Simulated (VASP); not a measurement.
# GW-BSE spectrum of NaCl

Aim: the optical spectrum of NaCl with the electron-hole interaction. The cell is of the rock-salt type, one of the forms listed for this formula, which need not be the common one. The start is a cell from a database of measured crystal structures.

Program: VASP 6.6.1. Level of theory: PBE; plane waves and PAW (Cl_GW, Na_sv_GW), in the first sound run; inputs show where later runs differ. Results are calculated unless marked as measured.

Report form: the programs' logs are mostly left out.

The database entry behind the starting cell differs from later determinations by our own check (an axis about 0.4 % short against later determinations), so it need not match the best structure at ambient conditions.

### Step 1. Starting point

Symmetry: Fm-3m, No. 225, cubic system. Conventional cell: a = 5.620 Å, b = 5.620 Å, c = 5.620 Å, α = 90.00°, β = 90.00°, γ = 90.00°. Cl has 6 Na at 2.81 Å nearest. Na has 6 Cl at 2.81 Å nearest. Farther neighbours and most contacts between anions are not listed.

Coordinates:

```cif
data_structure
_symmetry_space_group_name_H-M 'P 1'
_symmetry_Int_Tables_number 1
_cell_length_a 3.9739
_cell_length_b 3.9739
_cell_length_c 3.9739
_cell_angle_alpha 60.000
_cell_angle_beta 60.000
_cell_angle_gamma 60.000
_cell_volume 44.38
loop_
_atom_site_label
_atom_site_type_symbol
_atom_site_fract_x
_atom_site_fract_y
_atom_site_fract_z
_atom_site_occupancy
Cl1 Cl 0.50000 0.50000 0.50000 1
Na2 Na 0.00000 0.00000 0.00000 1
```

### Step 2. Ground state

The orbitals come from a self-consistent PBE run with a tight EDIFF and a narrow smearing. KPOINTS_OPT adds the bands along a path, which shows whether the mesh holds the band edges.

INCAR

```
SYSTEM = NaCl
PREC = Accurate
ENCUT = 400
EDIFF = 1E-08
NELM = 100
ISMEAR = 0
SIGMA = 0.01
LREAL = .FALSE.
ALGO = Normal
GGA = PE
NBANDS = 14
LORBIT = 11
LWAVE = .TRUE.
LCHARG = .FALSE.
KPAR = 8
```

POSCAR

```
NaCl
1.0
    0.0000000000      2.8100000000      2.8100000000
    2.8100000000      0.0000000000      2.8100000000
    2.8100000000      2.8100000000      0.0000000000
Cl Na
1 1
Direct
    0.5000000000      0.5000000000      0.5000000000
    0.0000000000      0.0000000000      0.0000000000
```

KPOINTS

```
Automatic mesh
0
Gamma
6 6 6
0 0 0
```

KPOINTS_OPT

```
Line mode
12
Line-mode
Reciprocal
  0.00000000   0.00000000   0.00000000 GAMMA
  0.50000000   0.00000000   0.50000000 X

  0.50000000   0.00000000   0.50000000 X
  0.50000000   0.25000000   0.75000000 W

  0.50000000   0.25000000   0.75000000 W
  0.37500000   0.37500000   0.75000000 K

  0.37500000   0.37500000   0.75000000 K
  0.00000000   0.00000000   0.00000000 GAMMA

  0.00000000   0.00000000   0.00000000 GAMMA
  0.50000000   0.50000000   0.50000000 L

  0.50000000   0.50000000   0.50000000 L
  0.62500000   0.25000000   0.62500000 U

  0.62500000   0.25000000   0.62500000 U
  0.50000000   0.25000000   0.75000000 W

  0.50000000   0.25000000   0.75000000 W
  0.50000000   0.50000000   0.50000000 L

  0.50000000   0.50000000   0.50000000 L
  0.37500000   0.37500000   0.75000000 K

  0.62500000   0.25000000   0.62500000 U
  0.50000000   0.00000000   0.50000000 X
```

PAW data sets: Cl_GW and Na_sv_GW (PBE family, release 64).

Launch:

```console
mpirun -np 8 vasp_std
```

It took 10 s on 8 MPI ranks of Intel Xeon Platinum 8559C (Emerald Rapids), shared host; peak memory 1.3 GiB.

This step gave:

| Item | Value |
| --- | --- |
| free energy (TOTEN) | -8.850 eV |
| Fermi energy | -0.7601 eV |
| pressure | 0.07401 GPa |
| least gap on mesh and path | 5.156 eV |
| least direct gap on mesh and path | 5.156 eV |

The highest empty bands on the path are converged less tightly, to about 0.1 eV. The electronic bands at the labelled points (eV, zero at the valence-band top; v1 is the highest filled band, c1 the lowest empty one):

```tsv
point	v3	v2	v1	c1	c2	c3	c4
Γ	0.00	0.00	0.00	5.16	11.05	11.05	11.05
0.45 of the way	-0.96	-0.28	-0.28	6.90	9.28	11.04	12.19
X	-1.69	-0.61	-0.61	7.56	8.04	11.40	14.88
0.45 of the way	-1.58	-0.77	-0.68	7.99	8.45	10.97	12.94
W	-1.21	-1.21	-0.76	8.85	9.70	9.70	11.37
0.55 of the way	-1.38	-1.12	-0.61	8.52	9.12	10.36	12.02
K	-1.43	-1.13	-0.50	8.24	9.04	10.59	12.75
0.45 of the way	-1.33	-0.56	-0.19	7.59	9.64	10.55	11.79
Γ	0.00	0.00	0.00	5.16	11.05	11.05	11.05
0.45 of the way	-0.98	-0.12	-0.12	6.46	10.05	11.36	11.36
L	-1.95	-0.27	-0.27	7.28	10.72	10.92	10.92
0.55 of the way	-1.70	-0.76	-0.37	8.18	9.67	10.38	11.66
U	-1.43	-1.13	-0.50	8.24	9.04	10.59	12.75
0.55 of the way	-1.36	-1.12	-0.65	8.61	9.17	10.27	11.85
W	-1.21	-1.21	-0.76	8.85	9.70	9.70	11.37
0.45 of the way	-1.63	-0.84	-0.45	8.50	9.44	10.20	11.78
L	-1.95	-0.27	-0.27	7.28	10.72	10.92	10.92
0.45 of the way	-1.78	-0.63	-0.35	7.97	9.88	10.50	11.45
K	-1.43	-1.13	-0.50	8.24	9.04	10.59	12.75
jump to U	-1.43	-1.13	-0.50	8.24	9.04	10.59	12.75
0.45 of the way	-1.61	-0.80	-0.57	7.83	8.37	11.11	13.62
X	-1.69	-0.61	-0.61	7.56	8.04	11.40	14.88
```

Of the projections kept (Cl, Na), the largest for each band there, as a share of the weight inside these atoms' spheres; weight between the spheres isn't counted:

```tsv
point	v3	v2	v1	c1	c2	c3	c4
Γ	Cl 0.99	Cl 0.99	Cl 0.99	Cl 0.85	Cl 0.79	Cl 0.79	Cl 0.79
X	Cl 0.95	Cl 0.97	Cl 0.97	Cl 0.70	Cl 0.73	Cl 0.81	Cl 0.50
W	Cl 0.96	Cl 0.96	Cl 0.99	Cl 0.78	Cl 0.83	Cl 0.83	Na 0.52
K	Cl 0.95	Cl 0.98	Cl 0.98	Cl 0.64	Cl 0.85	Cl 0.83	Cl 0.60
Γ	Cl 0.99	Cl 0.99	Cl 0.99	Cl 0.85	Cl 0.79	Cl 0.79	Cl 0.79
L	Cl 0.98	Cl 0.99	Cl 0.99	Cl 0.60	Cl 0.90	Cl 0.58	Cl 0.58
```

The cell has a gap of 5.16 eV on mesh and path.

### Step 3. Empty bands

The next step needs empty bands that the ground-state run didn't converge, so the Hamiltonian is diagonalised exactly for NBANDS bands, in a single step. LOPTICS writes the k-derivatives of the orbitals (WAVEDER), which give the long-wavelength limit of the screening.

INCAR

```
SYSTEM = NaCl
PREC = Accurate
ENCUT = 400
ISMEAR = 0
SIGMA = 0.01
LREAL = .FALSE.
GGA = PE
NBANDS = 104
ALGO = Exact
NELM = 1
LWAVE = .TRUE.
LCHARG = .FALSE.
LOPTICS = .TRUE.
NEDOS = 1000
CSHIFT = 0.1
```

POSCAR is that of step 2.

KPOINTS is that of step 2.

Launch:

```console
mpirun -np 8 vasp_std
```

Elapsed: 8.8 s, on 8 MPI ranks; peak memory 1.2 GiB.

The gap is read on the k-mesh alone, so it is an upper bound where the band edges lie off the mesh, and a coarse mesh can show a gap where there is none.

This step gave:

```
gap on the k-mesh              : 5.156 eV
least direct gap on the k-mesh : 5.156 eV
```

WAVECAR now holds 104 bands for 16 electrons. Its independent-particle dielectric tensor has xx, yy, zz = 2.8, 2.8, 2.8 on this mesh. It isn't tested for convergence in mesh or bands and lacks local fields, and at a small direct gap a coarse mesh makes it too large, which overscreens the GW step.

### Step 4. G0W0

This step: G0W0 on PBE; plane waves and PAW (Cl_GW, Na_sv_GW) (VASP 6.6.1).

G0W0 keeps orbitals and screening fixed and shifts each of the lowest NBANDSGW levels once. LWAVE keeps the quasiparticle levels in WAVECAR, and the W files hold the screened interaction for the next step.

INCAR

```
SYSTEM = NaCl
PREC = Accurate
ENCUT = 400
ISMEAR = 0
SIGMA = 0.01
LREAL = .FALSE.
GGA = PE
NBANDS = 104
ALGO = EVGW0
NELMGW = 1
ENCUTGW = 100
NOMEGA = 48
PRECFOCK = Fast
NBANDSGW = 16
LWAVE = .TRUE.
LCHARG = .FALSE.
```

POSCAR is that of step 3.

KPOINTS is that of step 3.

Launch:

```console
mpirun -np 8 vasp_std
```

Run time: 98 s. Hardware: 8 MPI ranks; peak memory 1.9 GiB; 13 min of CPU time.

This step gave:

| Property | Result |
| --- | --- |
| quasiparticle gap on the mesh | 7.895 eV |
| smallest direct quasiparticle gap on the mesh | 7.895 eV |
| gap of the starting orbitals on the mesh | 5.156 eV |

GW takes the gap from 5.156 to 7.895 eV. The value holds for 104 bands, ENCUTGW = 100 eV and this mesh, and isn't shown to be converged in them.

### Step 5. BSE, Tamm-Dancoff

This step: BSE on G0W0 on PBE; plane waves and PAW (Cl_GW, Na_sv_GW) (VASP 6.6.1).

The Bethe-Salpeter equation adds the screened attraction of electron and hole to the quasiparticle pairs; ANTIRES = 0 leaves out the coupling to antiresonant pairs.

INCAR

```
SYSTEM = NaCl
PREC = Accurate
ENCUT = 400
ISMEAR = 0
SIGMA = 0.01
LREAL = .FALSE.
GGA = PE
NBANDS = 104
ALGO = BSE
NBANDSO = 3
NBANDSV = 4
OMEGAMAX = 25
NEDOS = 1000
CSHIFT = 0.1
PRECFOCK = Fast
LWAVE = .FALSE.
LCHARG = .FALSE.
ENCUTGW = 100
ANTIRES = 0
```

POSCAR is that of step 4.

KPOINTS is that of step 4.

Launch:

```console
mpirun -np 8 vasp_std
```

Elapsed: 20 s, on 8 MPI ranks; peak memory 2.1 GiB.

Numbers from this step:

```
lowest excitation                     : 6.904 eV
direct gap less the lowest excitation : 0.9914 eV
```

The imaginary dielectric function, xx has structure finer than the step of the table below, so its rows give means over 1 eV, whole bins alone (the curve runs from 0 to 25 eV). Peaks (eV: height): 6.9: 6.00, 7.6: 8.51, 8.8: 6.33, 10.3: 4.46, 11.4: 3.87, 12.6: 4.03.

From 3 filled and 4 empty bands alone, without any pair above OMEGAMAX = 25 eV, so strength is missing wherever others contribute; lines are broadened by CSHIFT, which also makes the tail under the first line. The imaginary dielectric function, xx by photon energy; means over each step:

```tsv
photon energy (eV)	imaginary dielectric function, xx
1	0.00333
2	0.00729
3	0.0129
4	0.0227
5	0.0455
6	0.168
7	2.48
8	2.38
9	2.53
10	2.95
11	2.91
12	2.35
13	2.56
14	1.59
15	0.937
16	0.336
17	0.0887
18	0.0252
19	0.0133
20	0.00944
21	0.00712
22	0.00559
23	0.00450
24	0.00371
```

Some of the lowest 40 states alone, with states under 2.5 meV apart joined, scaled to the strongest line shown. Exciton lines, with heights relative to the strongest:

```tsv
position (eV)	lines merged	oscillator strength
6.904	3	72
7.570	3	100
7.945	3	0.0
7.966	2	0.0
8.050	3	0.0
8.078	3	0.0
8.081	2	0.0
8.362	3	19
8.409	3	0.0
8.466	3	0.0
8.479	3	0.0
8.572	1	0.0
8.646	3	1.9
8.688	1	0.0
8.692	3	0.0
```

The lowest excitation lies at 6.904 eV, -991 meV against the direct gap of these orbitals. No second mesh in this session tests these energies, peaks and heights.

### Step 6. Independent quasiparticles

This step: BSE on G0W0 on PBE, independent quasiparticles; plane waves and PAW (Cl_GW, Na_sv_GW) (VASP 6.6.1).

With LADDER and LHARTREE off the pairs don't interact at all, so the lowest line must equal the direct gap.

INCAR: that of step 5 with these lines changed.

```diff
@@ -19 +19,3 @@
 ANTIRES = 0
+LADDER = .FALSE.
+LHARTREE = .FALSE.
```

POSCAR is that of step 5.

KPOINTS is that of step 5.

Launch:

```console
mpirun -np 8 vasp_std
```

It took 5.4 s on 8 MPI ranks; peak memory 1.9 GiB.

Numbers from this step:

```yaml
lowest_excitation: 7.895 eV
```

The imaginary dielectric function, xx has structure finer than the step of the table below, so its rows give means over 0.5 eV, whole bins alone (the curve runs from 0 to 25 eV). Peaks (eV: height): 10.64: 3.28, 11.14: 4.67, 11.96: 3.89, 12.46: 5.71, 14.14: 4.55, 14.59: 4.35, 15.47: 3.82.

From 3 filled and 4 empty bands alone, without any pair above OMEGAMAX = 25 eV, so strength is missing wherever others contribute; lines are broadened by CSHIFT, which also makes the tail under the first line. Imaginary dielectric function, xx against photon energy; means over each step:

```tsv
photon energy (eV)	imaginary dielectric function, xx
0.5	7.3e-4
1.0	0.00151
1.5	0.00231
2.0	0.00316
2.5	0.00412
3.0	0.00516
3.5	0.00636
4.0	0.00778
4.5	0.00950
5.0	0.0116
5.5	0.0144
6.0	0.0183
6.5	0.0241
7.0	0.0348
7.5	0.0833
8.0	0.273
8.5	0.294
9.0	1.09
9.5	0.731
10.0	1.63
10.5	2.25
11.0	3.02
11.5	3.44
12.0	3.02
12.5	4.47
13.0	3.14
13.5	3.48
14.0	4.19
14.5	3.45
15.0	2.33
15.5	2.72
16.0	1.12
16.5	0.701
17.0	0.666
17.5	0.344
18.0	0.0914
18.5	0.0547
19.0	0.0293
19.5	0.0222
20.0	0.0177
20.5	0.0147
21.0	0.0124
21.5	0.0106
22.0	0.00919
22.5	0.00804
23.0	0.00711
23.5	0.00634
24.0	0.00569
24.5	0.00511
```

The lowest excitation lies at 7.895 eV, +991 meV against the Tamm-Dancoff singlet. No second mesh in this session tests these energies, peaks and heights.

### Step 7. Summary

This step: BSE on G0W0 on PBE; plane waves and PAW (VASP 6.6.1).

This step runs nothing: it gathers the runs above.

Cost is wall time times ranks on a shared host, for this step alone, without the steps before it. Excitations by level:

```tsv
level	first excitation (eV)	cost (core minutes)
BSE, Tamm-Dancoff	6.904	2.67
independent quasiparticles	7.895	0.72
```

### Step 8. Results

* BSE, Tamm-Dancoff: lowest vertical excitation 6.904 eV; direct gap 7.895 eV
* independent quasiparticles: lowest vertical excitation 7.895 eV; direct gap 7.895 eV

The Bethe-Salpeter equation puts the lowest vertical singlet excitation at 6.904 eV, 0.99 eV below the direct gap of 7.895 eV; the states within 10 meV of it carry 72 % of the strength of the strongest such group among the lowest 40 states. Attraction and local fields together move the centre of weight of eps2 xx over the computed range by -2.30 eV against the run of independent quasiparticles. The spectra were run on one mesh, so the distance from the gap isn't shown to be converged; coarse meshes tend to overstate it. Bands, response cutoff and mesh of the GW step weren't tested in this session. Only the bands set by NBANDSO and NBANDSV form pairs, and any pair above OMEGAMAX = 25 eV is dropped, so the spectrum is that of this window; the window can cut degenerate bands. Not tabulated here, as repeats of values shown or as unfit to read for their mesh, reference level or band range: eps2 curves (empty bands); eps1 curves and static values (BSE, empty bands, independent quasiparticles); line lists of runs without attraction (independent quasiparticles).

### Going back to the frequency grid

The frequency grid of the run of step 4 drew no warning, which doesn't mean that it is fine enough. The input set NOMEGA = 48 and nothing else about the grid, which reaches 189 eV with a spacing of 1.51 eV near 10 eV. A coarse grid also brings a wide broadening, because the default CSHIFT goes as OMEGAMAX/NOMEGA, and that shifts the quasiparticle levels.

The rerun takes more frequencies, sets the end of the grid's dense part (OMEGAMAX), and fixes CSHIFT so that grid and broadening can be tested one at a time. After a fresh ground state and empty bands, the GW step runs with these changes:

```diff
-NOMEGA = 48
+NOMEGA = 384
+MAXMEM = 1400
+OMEGAMAX = 30
+CSHIFT = 0.2
```

MAXMEM only caps each rank's memory. Started by `mpirun -np 8 vasp_std`, it gives these band edges in OUTCAR:

```text
 k-point   1 :       0.0000    0.0000    0.0000
  band No.  KS-energies  QP-energies   sigma(KS)   V_xc(KS)     V^pw_x(r,r')   Z            occupation Imag(sigma)
    ...
      8      -0.8754      -2.6539     -16.7629     -14.5356     -18.8681       0.7985       2.0000       0.0265
      9       4.2803       5.1954      -7.0999      -8.1647      -4.1182       0.8595       0.0000      -0.0298
```

The series that tests it:

| run | NOMEGA | OMEGAMAX (eV) | CSHIFT (eV) | spacing near 10 eV (eV) | gap (eV) | wall time |
| --- | --- | --- | --- | --- | --- | --- |
| first run | 48 | default | default | 1.51 | 7.895 | 98 s |
| the same again | 48 | default | default | 1.51 | 7.895 | 2 min |
| test | 192 | 30 | 0.4 | 0.30 | 7.853 | 2.3 min |
| test | 192 | 30 | 0.2 | 0.30 | 7.857 | 2.1 min |
| rerun | 384 | 30 | 0.2 | 0.15 | 7.849 | 2.1 min |

Doubling the grid from 192 to 384 points moves the gap by 7 meV. Halving the broadening from 0.4 to 0.2 eV moves it by 4 meV. The rerun is thus converged in the frequency integration to about 0.02 eV. Differences are taken before rounding. The first run was on 8 MPI ranks of Intel Xeon Platinum 8559C (Emerald Rapids), shared host. The new runs used another build of VASP 6.6.1, on 8 MPI ranks of AMD EPYC (Zen 3) in a virtual machine, shared host.

The Bethe-Salpeter steps read the quasiparticle levels and the screening, so they were run again on the new ones:

| step | lowest excitation, first (eV) | rerun (eV) | below the direct gap, first (eV) | below it, rerun (eV) | wall time |
| --- | --- | --- | --- | --- | --- |
| BSE, Tamm-Dancoff | 6.904 | 6.861 | 0.991 | 0.989 | 20 s → 35 s |
| independent quasiparticles | 7.895 | 7.849 | 0.000 | 0.000 | 5.4 s → 8.9 s |

The quasiparticle gap on this mesh is 7.85 eV, not 7.90 eV: the first grid put it 0.05 eV too high. The GW correction to the starting gap is +2.69 eV in place of +2.74 eV. Any other number above that rests on the quasiparticle levels is still that of the coarse grid. Convergence in the bands, the response cutoff and the k mesh is a separate matter, which this test doesn't settle.

[Lines on the potential files, build, host, timing and source positions are cut from VASP's logs without a mark.]

[Logs are printed without paths, hosts, clocks, repeated set-up lines and the standing remarks that a program may print on its own settings, such as how far it seeks lower states.]

[Hosts, paths, dates, database ids (printed as entryN), source tags and the programs' standing remarks are cut or masked in the printed files.]

[Pressures printed for these runs are not shown converged in the cutoff: they can be off by several GPa and have the wrong sign.]

[In band tables of VASP the shares of atoms and orbitals are scaled to a sum of 1 inside the atoms' spheres.]
